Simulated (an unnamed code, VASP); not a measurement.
# ZrSe2 in two plane-wave programs, part 2 of 2

One calculation is typed for both programs; each brings its own data sets. How far apart do they land? The cell is taken from a series of runs on this material, whose earlier steps may have relaxed, scaled, displaced or heated it; both programs get it as it stands.

VASP 6.6.1 and the unnamed code.

So far: The structure; VASP: zone-centre phonons, PBE, pair 1.

## (3) the unnamed code: zone-centre phonons, PBE, pair 1

Level of this step: the unnamed code beside VASP: Kohn-Sham DFT, plane waves, PBE (unnamed code).

The unnamed code runs on its PAW soft_1 files.

The same cell, functional, mesh and smearing now go to the unnamed code, which takes its cutoff from its data sets.

input.yaml reads:

```yaml
crystal:
  lattice:
    - [3.7988919932, 0.0, 0.0]
    - [-1.8994459966, 3.1912388632, 0.0]
    - [0.0, 0.0, 29.9272]
  atoms:
    - { symbol: Zr, position: [0.0, 0.0, 0.3341441899] }
    - { symbol: Se, position: [0.3359862933, 0.6719725866, 0.3878697019] }
    - { symbol: Se, position: [0.6640137067, 0.3280274134, 0.2804186779] }
  periodic: [true, true, false]
kpoints:
  mp_grid: { grid: [12, 12, 1] }
hamiltonian:
  xc: pbe
  pseudopotentials: { kind: paw, paw: { folder: soft_1 } }
scf:
  occupations: { method: gaussian, width: 0.02 }
output:
  eigenvalues: true
phonons:
  method: dfpt
```

Started as:

```sh
$ dft run input.yaml --threads 4 --pin off --max-ram 16384MiB --backend cpu --events-out ev --progress --plain --runs-dir out
```

Numbers of over 12 decimals in the logs are rounded to 6 here.

The log of the run:

```text
Warning: crystal.symmetry: narrowed to the stabiliser of the run's FFT grids — unitary ops 4 → 2. A phonons.method: dfpt run fills in the rows of the dynamical matrix that it does not solve by its symmetry operations, which is exact only for operations that map its FFT grids onto themselves: filled in by any other, the frequencies could depend on the order in which like atoms are typed, or, by more than the grids' own error, on where the crystal sits among the grids' points. Excluded: 2 operations. The run can therefore solve more perturbations, solve them on more k-points, or both, and cost more. [rest of the remark cut]
Engine: dft, x86_64-unknown-linux-gnu
Pseudopotentials: kind: paw
Pseudopotential: Zr, paw, valence charge 12, recommended cutoff 420 eV (normal), soft_1/Zr.paw
Pseudopotential: Se, paw, valence charge 16, recommended cutoff 420 eV (normal), soft_1/Se.paw
Functional definition: PBE
  parameter kappa = 0.804
  parameter beta = 0.066725
  exchange = pbe_x(kappa = kappa, mu = beta*pi^2/3)
  correlation = pbe_c(beta = beta)
Crystal: 3 atoms, lattice volume = 362.813 Å³
Basis set: ecut = 420 eV, 7125 PW (Γ), exchange–correlation on 54×54×432 points (8 copies of the dense FFT grid, shifted against one another)
Bands: 27, of which v1, the nominal top of the filled ones, is band 22 counted from 1 (21 counted from 0)
Symmetry: 4 space group operations
k-points: 43 of 144 (irreducible under 2 space group operations, time reversal used)
Non-local potential: Zr, projectors of the file, l = 0: 3, l = 1: 2, l = 2: 2, l = 3: 1
Non-local potential: Se, projectors of the file, l = 0: 2, l = 1: 2, l = 2: 3, l = 3: 1
PAW form: soft (Blöchl's): semilocal exchange-correlation on the pseudo side does not see the compensation charge
PAW one-centre angular grid: Zr, 590 points (default); XC on 64 Gauss nodes
PAW one-centre angular grid: Se, 590 points (default); XC on 64 Gauss nodes
Initial density: superposition of atomic densities (neutral atoms: chi_scale 0, normalization atom)
Initial wavefunctions: pseudopotential atomic-orbital guess
Functional: x = pbe(κ = 0.804, μ = 0.219515), c = pbe(β = 0.066725)
SCF iter   1: F=—  HF=-15126.557302 eV  |F-HF|=—  |Δ(HF+E_count)|=         —  Δρ=1.73e-2  dr2=1.67e0  ethr=3.10e-3  ⟨swp⟩=14.4  Hψ=7928  notcnv=0
preconditioner: auto → Resta (q_TF=auto, 1.919 Å⁻¹)  ε∞=1.9  [insulator: Δε(μ)=0.783 eV  Ē_g=8.366 eV  σ=0.020 eV  W_gap=1.00  n_scr=18 (ndim 8)  ℏωp=7.8 eV  f_vac=0.762  D(μ)=0.00/eV (n_scr^D=0)  ε∞_Penn≈1.9  vacuum switching on, ρ_ref=5.1e-3 e/Å³]
SCF iter   2: F=—  HF=-15126.125214 eV  |F-HF|=—  |Δ(HF+E_count)|=   4.32e-1  Δρ=7.33e-3  dr2=3.25e-1  ethr=3.10e-3  ⟨swp⟩=4.3  Hψ=2689  notcnv=0  defer=43
SCF iter   3: F=—  HF=-15126.105287 eV  |F-HF|=—  |Δ(HF+E_count)|=   1.99e-2  Δρ=4.84e-3  dr2=1.73e-1  ethr=7.38e-4  ⟨swp⟩=3.5  Hψ=2011  notcnv=0  defer=43
SCF iter   4: F=—  HF=-15126.082036 eV  |F-HF|=—  |Δ(HF+E_count)|=   2.33e-2  Δρ=1.87e-3  dr2=9.17e-3  ethr=3.93e-4  ⟨swp⟩=3.0  Hψ=1881  notcnv=0  defer=43
SCF iter   5: F=—  HF=-15126.083112 eV  |F-HF|=—  |Δ(HF+E_count)|=   1.08e-3  Δρ=2.88e-4  dr2=3.24e-4  ethr=2.08e-5  ⟨swp⟩=3.0  Hψ=2310  notcnv=0  defer=43
SCF iter   6: F=—  HF=-15126.083186 eV  |F-HF|=—  |Δ(HF+E_count)|=   7.37e-5  Δρ=9.69e-5  dr2=1.72e-5  ethr=7.37e-7  ⟨swp⟩=3.1  Hψ=2254  notcnv=0  defer=43
SCF iter   7: F=—  HF=-15126.083198 eV  |F-HF|=—  |Δ(HF+E_count)|=   1.25e-5  Δρ=1.33e-5  dr2=1.65e-6  ethr=3.90e-8  ⟨swp⟩=3.3  Hψ=2093  notcnv=0  defer=43
SCF iter   8: F=—  HF=-15126.083268 eV  |F-HF|=—  |Δ(HF+E_count)|=   6.98e-5  Δρ=4.30e-6  dr2=7.01e-8  ethr=3.76e-9  ⟨swp⟩=2.9  Hψ=1771  notcnv=0  defer=43
SCF iter   9: F=—  HF=-15126.083268 eV  |F-HF|=—  |Δ(HF+E_count)|=   1.58e-8  Δρ=6.43e-7  dr2=2.58e-9  ethr=1.59e-10  ⟨swp⟩=3.3  Hψ=2302  notcnv=0  defer=43
SCF iter  10: F=—  HF=-15126.083268 eV  |F-HF|=—  |Δ(HF+E_count)|=   1.60e-9  Δρ=1.32e-7  dr2=7.62e-11  ethr=5.86e-12  ⟨swp⟩=3.0  Hψ=1910  notcnv=0  defer=43
SCF iter  11: F=-15126.083268 eV  HF=-15126.083268 eV  |F-HF|=3.09e-11  |Δ(HF+E_count)|=  7.64e-11  Δρ=2.80e-8  dr2=5.36e-12  ethr=1.00e-12  ⟨swp⟩=21.7  Hψ=8715  notcnv=0
SCF 1 converged in 11 iterations: F = -15126.083268 eV  dr2 = 5.36e-12
  greatest PAW one-centre occupation: 1.000 electrons in one spin orbital (limit 2), on the Se atom at site 2 (counted from 0), in its partial waves of l = 2
DFPT response loops at Γ: preconditioner auto → none (the input reference at scf.mixing.eps_inf says where Resta's filter doesn't serve); β = 0.50; Broyden in place of MSR1
SCF converged after 11 iterations
Free energy (F): -15126.083268 eV
Harris-Foulkes:  -15126.083268 eV  (|F-HF|=3.09e-11)
Internal energy: -15126.083268 eV  (E = F + TS)
E sigma→0 (E₀):  -15126.083268 eV
Fermi energy:    -5.286215 eV
--- Per-component energies (eV) ---
  E_band       = -1521.844290
  E_kinetic    = 537.167013
  E_local      = -89959.377872  (includes V_loc(G=0)·N_el)
  E_nonlocal   = -636.153660
  E_hartree    = 44685.389283
  E_xc         = -325.800498
  E_vxc        = -364.597535  (∫ρ·V_xc dr)
  E_paw        = -7223.323483  (= ΣΔE_a)
  E_vpaw       = -469.660424  (= ΣTr[D̂ρ^β])
  E_aug_tail   = -0.000783  (compensation charges beyond the density's cutoff)
  E_ewald      = 37796.016731
  E_smearing   = -0.000000  (= −TS)
  E_closure    = -0.000000  (closes the sum)
  Σ components = -15126.083268   (vs F -15126.083268, Δ=0.00e0)
--- Band table (eV; the first three rows and the last of 43) ---
  k-point 0: bands = [... 18 lower, -7.8586, -6.7893, -5.5613, -5.3894, -4.4925, -4.2905, -3.9298, -1.0944, ... 1 higher]
  k-point 1: bands = [... 18 lower, -8.0188, -6.5554, -5.9938, -5.8489, -4.2486, -4.1862, -3.7708, -1.4677, ... 1 higher]
  k-point 2: bands = [... 18 lower, -7.9477, -7.0648, -6.3066, -6.2887, -4.4075, -3.7010, -3.4499, -1.8946, ... 1 higher]
  k-point 42: bands = [... 18 lower, -8.1891, -7.9614, -7.8614, -7.0535, -3.8054, -3.4438, -2.7904, -1.6375, ... 1 higher]
--- Phonons (Γ-DFPT): 9 representative perturbations + reference, on 43 of 144 k-points (Σ response iterations 44) ---
  ASR residual: 2.589e-5 → 0.000e0 eV/Å²; symmetrization residual: 1.851e-5 eV/Å²
  The last average, over the group as it would stand without the narrowing to the FFT grids, took up to 8.763e-6 eV/Å² of the zone centre's force constants
  ASR residual per site (eV/Å²): 1.45e-5 1.46e-5 2.59e-5
  Γ frequencies (cm⁻¹): 0.00 0.00 0.00 92.02 94.86 138.77 139.87 187.74 257.46
  non-analytic LO–TO correction: not included (Born effective charges unavailable; polar crystals: no LO–TO splitting at Γ)
```

It took 56 s on 4 threads of AMD EPYC 9R45 (Zen 5), shared host; peak memory 1.8 GiB.

## (4) Side by side

Known differences besides the potentials themselves: the unnamed code cuts the interaction across the vacuum, VASP repeats the sheet with a dipole correction (LDIPOL); the data sets hold 44 valence electrons in the unnamed code (on its PAW soft_1 files) and 24 in VASP; the cutoff is 420 eV in the unnamed code and 500 eV in VASP. Total energies have different zeros and are not compared.

The two programs side by side:

| quantity | unnamed code | VASP | difference |
| --- | --- | --- | --- |
| frequency 1 of the sorted lists (cm⁻¹) | 0.0 | -161.9 | +161.9 |

That frequency is where the two lists differ most. Here are all the zone-centre modes by rising frequency (cm⁻¹; imaginary ones negative). Three are rigid translations and should lie at zero:

| program | modes |
| --- | --- |
| unnamed code | 0.0, 0.0, 0.0, 92.0, 94.9, 138.8, 139.9, 187.7, 257.5 |
| VASP | -161.9, -1.5, -1.4, 96.3, 97.6, 139.3, 140.2, 188.2, 352.7 |

Not compared: the zone-centre modes one by one (VASP has an acoustic mode far from zero). Where the cell holds vacuum, a pressure given here is an average over it and none of the material.

## (5) VASP: zone-centre phonons, PBE, pair 2

Second derivatives magnify differences that forces hide, and they need a tight electronic threshold.

INCAR reads:

```
SYSTEM = ZrSe2
PREC = Accurate
ENCUT = 500
EDIFF = 1E-08
NELM = 120
ISMEAR = 0
SIGMA = 0.01
LREAL = .FALSE.
ALGO = Normal
GGA = PE
NBANDS = 18
LASPH = .TRUE.
LORBIT = 11
LWAVE = .FALSE.
LCHARG = .FALSE.
ISIF = 2
LDIPOL = .TRUE.
IDIPOL = 3
DIPOL = 0.5 0.5 0.334
LVHAR = .TRUE.
IBRION = 8
GGA_COMPAT = .FALSE.
EFERMI = MIDGAP
NELMDL = -8
KPAR = 2
```

POSCAR reads:

```
ZrSe2
1.0
    3.7609030733      0.0000000000      0.0000000000
   -1.8804515366      3.2570376026      0.0000000000
    0.0000000000      0.0000000000     29.9272000000
Zr Se
1 2
Direct
    0.0000000000      0.0000000000      0.3341441899
    0.3333333333      0.6666666667      0.3875842645
    0.6666666667      0.3333333333      0.2807041153
```

KPOINTS reads:

```
Automatic mesh
0
Gamma
12 12 1
0 0 0
```

Potentials, in the order of the species: Zr_sv and Se (PBE family, release 64).

Started as:

```sh
$ mpirun -np 2 vasp_std
```

The log of the run:

```text
[... set-up lines as in an earlier step ...]
 entering main loop
       N       E                     dE             d eps       ncg     rms          rms(c)
DAV:   1     0.165315592359E+03    0.16532E+03   -0.95353E+03   868   0.921E+02
DAV:   2     0.370619988589E-01   -0.16528E+03   -0.16171E+03   956   0.207E+02
DAV:   3    -0.201158854239E+02   -0.20153E+02   -0.20105E+02  1196   0.671E+01
DAV:   4    -0.212101556972E+02   -0.10943E+01   -0.10928E+01  1084   0.113E+01
[...]
DAV:  26    -0.195882432952E+02   -0.10747E-06    0.85803E-10   644   0.730E-05    0.442E-05
DAV:  27    -0.195882433298E+02   -0.34539E-07    0.12077E-09   578   0.420E-05    0.411E-06
DAV:  28    -0.195882433365E+02   -0.66875E-08    0.13848E-09   554   0.185E-05
   1 F= -.19588243E+02 E0= -.19588243E+02  d E =-.827938-159
 Linear response reoptimize wavefunctions to high precision
DAV:   1    -0.195882433386E+02   -0.21100E-08    0.14166E-09   594   0.977E-06
DAV:   2    -0.195882433386E+02   -0.43656E-10    0.14288E-09   454   0.349E-06
[...]
RMM:  15    -0.802305775330E-01   -0.20551E-07    0.99781E-08  7202   0.672E-05    0.789E-06
RMM:  16    -0.802306026822E-01   -0.25149E-07   -0.82540E-08  6876   0.488E-05    0.563E-06
RMM:  17    -0.802306110828E-01   -0.84006E-08    0.28531E-08  7065   0.385E-05    0.327E-06
 first order change of Fermi-energy   0.75134E-01
 force on displaced ion       2 direction 1 :  -3.348   0.000   0.001
 Linear response progress:
  Degree of freedom:   4/  4
       N       E                     dE             d eps       ncg     rms          rms(c)
RMM:   1    -0.141387745582E+00   -0.14139E+00   -0.10046E-01  1781   0.160E+00
RMM:   2    -0.111700839525E+00    0.29687E-01   -0.14776E-02  1326   0.573E-01    0.196E-01
RMM:   3    -0.109321778599E+00    0.23791E-02   -0.57445E-03  1267   0.269E-01    0.124E-01
RMM:   4    -0.109268909446E+00    0.52869E-04   -0.53341E-04  1381   0.986E-02    0.690E-02
[...]
RMM:  24    -0.109764433340E+00   -0.51564E-07   -0.78685E-08  1492   0.248E-05    0.648E-07
RMM:  25    -0.109764458166E+00   -0.24826E-07   -0.52853E-08  1418   0.238E-05    0.170E-07
RMM:  26    -0.109764460817E+00   -0.26511E-08   -0.95939E-08  1256   0.231E-05    0.102E-07
 first order change of Fermi-energy   0.85048E-02
 force on displaced ion       2 direction 3 :  -0.000  -0.000  -2.303
 Linear response finished
```

Parts of OUTCAR (step 5):

```text
  Total        0.6589873      0.6589873      0.0453123      0.0000000     -0.0000000     -0.0000000
  in kB        2.8800938      2.8800938      0.1980369      0.0000000     -0.0000000     -0.0000000
  external PRESSURE =       1.9860748 kB  Pullay stress =       0.0000000 kB

 POSITION                                       TOTAL-FORCE (eV/Angst)
 -----------------------------------------------------------------------------------
      0.00000      0.00000     10.00000        -0.000000      0.000000     -0.000000
     -0.00000      2.17136     11.59931        -0.000000     -0.000000      0.017356
      1.88045      1.08568      8.40069         0.000000      0.000000     -0.017356
 -----------------------------------------------------------------------------------
    total drift:                                0.000000      0.000000      0.000015

[... 2 further parts left out ...]
```

## (6) the unnamed code: zone-centre phonons, PBE, pair 2

The same cell, functional and mesh now go to the unnamed code, which takes its cutoff from its data sets.

The cell is taken from a series of runs on this material, whose earlier steps may have relaxed, scaled, displaced or heated it; both programs get it as it stands.

input.yaml, the sections that differ from step 3:

```yaml
crystal:
  lattice:
    - [3.7609030733, 0.0, 0.0]
    - [-1.8804515366, 3.2570376026, 0.0]
    - [0.0, 0.0, 29.9272]
  atoms:
    - { symbol: Zr, position: [0.0, 0.0, 0.3341441899] }
    - { symbol: Se, position: [0.3333333333, 0.6666666667, 0.3875842645] }
    - { symbol: Se, position: [0.6666666667, 0.3333333333, 0.2807041153] }
  periodic: [true, true, false]
scf:
  occupations: { method: fixed }
# kpoints, hamiltonian, output, phonons: as in step 3
```

Started as:

```sh
$ dft run input.yaml --threads 4 --pin off --max-ram 16384MiB --backend cpu --events-out ev --progress --plain --runs-dir out
```

The log of the run:

```text
[...]
Crystal: 3 atoms, lattice volume = 366.590 Å³
Basis set: ecut = 420 eV, 7157 PW (Γ), exchange–correlation on 54×54×432 points (8 copies of the dense FFT grid, shifted against one another)
Bands: 27, of which v1, the nominal top of the filled ones, is band 22 counted from 1 (21 counted from 0)
Symmetry: 12 space group operations
[...]
k-point 2: bands = [... 18 lower, -7.9000, -7.1608, -6.3345, -6.2009, -4.4965, -3.6771, -3.4163, -1.9628, ... 1 higher]
  k-point 42: bands = [... 18 lower, -8.1831, -7.9183, -7.9005, -7.0656, -3.8782, -3.4969, -2.7020, -1.7180, ... 1 higher]
[...]
ASR residual: 7.885e-5 → 0.000e0 eV/Å²; symmetrization residual: 3.307e-5 eV/Å²
[...]
ASR residual per site (eV/Å²): 5.99e-5 7.89e-5 7.72e-5
  Γ frequencies (cm⁻¹): 0.00 0.00 0.00 96.51 96.51 139.54 139.54 186.21 254.63
[...]
[key lines of the parts left out:]
SCF converged after 10 iterations
Free energy (F): -15126.100657 eV
Fermi energy:    -5.527727 eV
```

Run time: 39 s. Hardware: 4 threads of AMD EPYC 9R45 (Zen 5), shared host; peak memory 1.8 GiB.

## (7) Differences

What differs besides the data sets and the points named for the pairs above, as far as they apply: fixed occupations in the unnamed code, narrow Gaussian smearing in VASP; the data sets hold 44 valence electrons in the unnamed code (on its PAW soft_1 files) and 24 in VASP. Total energies have different zeros and are not compared.

Both answers:

| quantity | unnamed code | VASP | difference |
| --- | --- | --- | --- |
| frequency 1 of the sorted lists (cm⁻¹) | 0.0 | -161.1 | +161.1 |

That frequency is where the two lists differ most. Here are all the zone-centre modes by rising frequency (cm⁻¹; imaginary ones negative). Three are rigid translations and should lie at zero:

| program | modes |
| --- | --- |
| unnamed code | 0.0, 0.0, 0.0, 96.5, 96.5, 139.5, 139.5, 186.2, 254.6 |
| VASP | -161.1, -1.5, -1.5, 99.1, 99.1, 140.0, 140.0, 186.6, 350.1 |

Not compared: the zone-centre modes one by one (VASP has an acoustic mode far from zero). Where the cell holds vacuum, a pressure given here is an average over it and none of the material.

## (8) Outcome

* difference in frequency 1 of the sorted lists (zone-centre phonons, PBE, pair 1): 162 cm⁻¹
* difference in frequency 1 of the sorted lists (zone-centre phonons, PBE, pair 2): 161 cm⁻¹

In words: The difference in frequency 1 of the sorted lists is 162 cm⁻¹ (zone-centre phonons, PBE, pair 1). The data sets hold unlike numbers of valence electrons (44 in the unnamed code and 24 in VASP), so part of the differences may come from the potentials. What causes the difference of the zone-centre phonons, PBE, pair 1 pair stays open here. What causes the difference of the zone-centre phonons, PBE, pair 2 pair stays open here. How closely two codes agree says nothing of how well the functional describes the real material.

## Rerun: the dipole correction in a response run

The input of VASP's phonon run in step 5 combines linear response (IBRION = 8) with the dipole correction (LDIPOL). VASP doesn't warn of that, but in this version the combination can spoil the modes that move atoms along the normal. The modes show it: a free slab can be moved in any direction at no cost, so three of them must be zero, yet only two lie within 10 cm⁻¹ of zero.

The rerun leaves the dipole correction out. Changes to INCAR:

```diff
-LDIPOL = .TRUE.
-IDIPOL = 3
-DIPOL = 0.5 0.5 0.334
-LVHAR = .TRUE.
-KPAR = 2
+KPAR = 4
```

KPAR shares the k points among the ranks. The runs side by side:

| run | LDIPOL |
| --- | --- |
| first run | on |
| rerun | off |
| finite displacements | on |

The modes in cm⁻¹, with imaginary ones negative and each column sorted, so that a row need not be the same vibration throughout:

| no. | first run | rerun | finite displacements | unnamed code, unchanged |
| --- | --- | --- | --- | --- |
| 1 | -161.1 | -0.2 | -0.2 | 0.0 |
| 2 | -1.5 | -0.2 | -0.2 | 0.0 |
| 3 | -1.5 | -0.1 | 0.0 | 0.0 |
| 4 | 99.1 | 97.4 | 97.6 | 96.5 |
| 5 | 99.1 | 97.4 | 97.6 | 96.5 |
| 6 | 140.0 | 140.0 | 139.9 | 139.5 |
| 7 | 140.0 | 140.0 | 139.9 | 139.5 |
| 8 | 186.6 | 186.6 | 186.6 | 186.2 |
| 9 | 350.1 | 254.9 | 255.2 | 254.6 |

Finite displacements (IBRION = 6) are an independent check, and do work with the dipole correction. Row by row, the rerun and that check differ by at most 0.4 cm⁻¹. The first run was on 2 MPI ranks of AMD EPYC 9R45 (Zen 5), shared host. The new runs used another build of VASP 6.6.1, on 4 MPI ranks of AMD EPYC (Zen 3) in a virtual machine, shared host.

Other runs of this study shared this setting, and were rerun too (modes are numbered from the lowest):

| run | quantity | first | rerun |
| --- | --- | --- | --- |
| PBE phonon run, first cell vector 3.799 Å | mode 1 (cm⁻¹) | -161.9 | -0.2 |
|  | mode 9 (cm⁻¹) | 352.7 | 257.7 |

Row by row, the first run and the rerun differ most at no. 1 (-161.1 against -0.2 cm⁻¹) and no. 9 (350.1 against 254.9 cm⁻¹). Row by row, the rerun and the unnamed code differ by at most 0.9 cm⁻¹. The new values replace the first ones. The other numbers above are still those of the first settings.

[Lines on the potential files, build, host, timing and source positions are cut from VASP's logs without a mark.]

[Logs are printed without paths, hosts, clocks, repeated set-up lines and the standing remarks that a program may print on its own settings, such as how far it seeks lower states.]

[Hosts, paths, dates, database ids (printed as entryN), source tags and the programs' standing remarks are cut or masked in the printed files.]

[VASP runs that did not converge can be left out without a line of their own.]
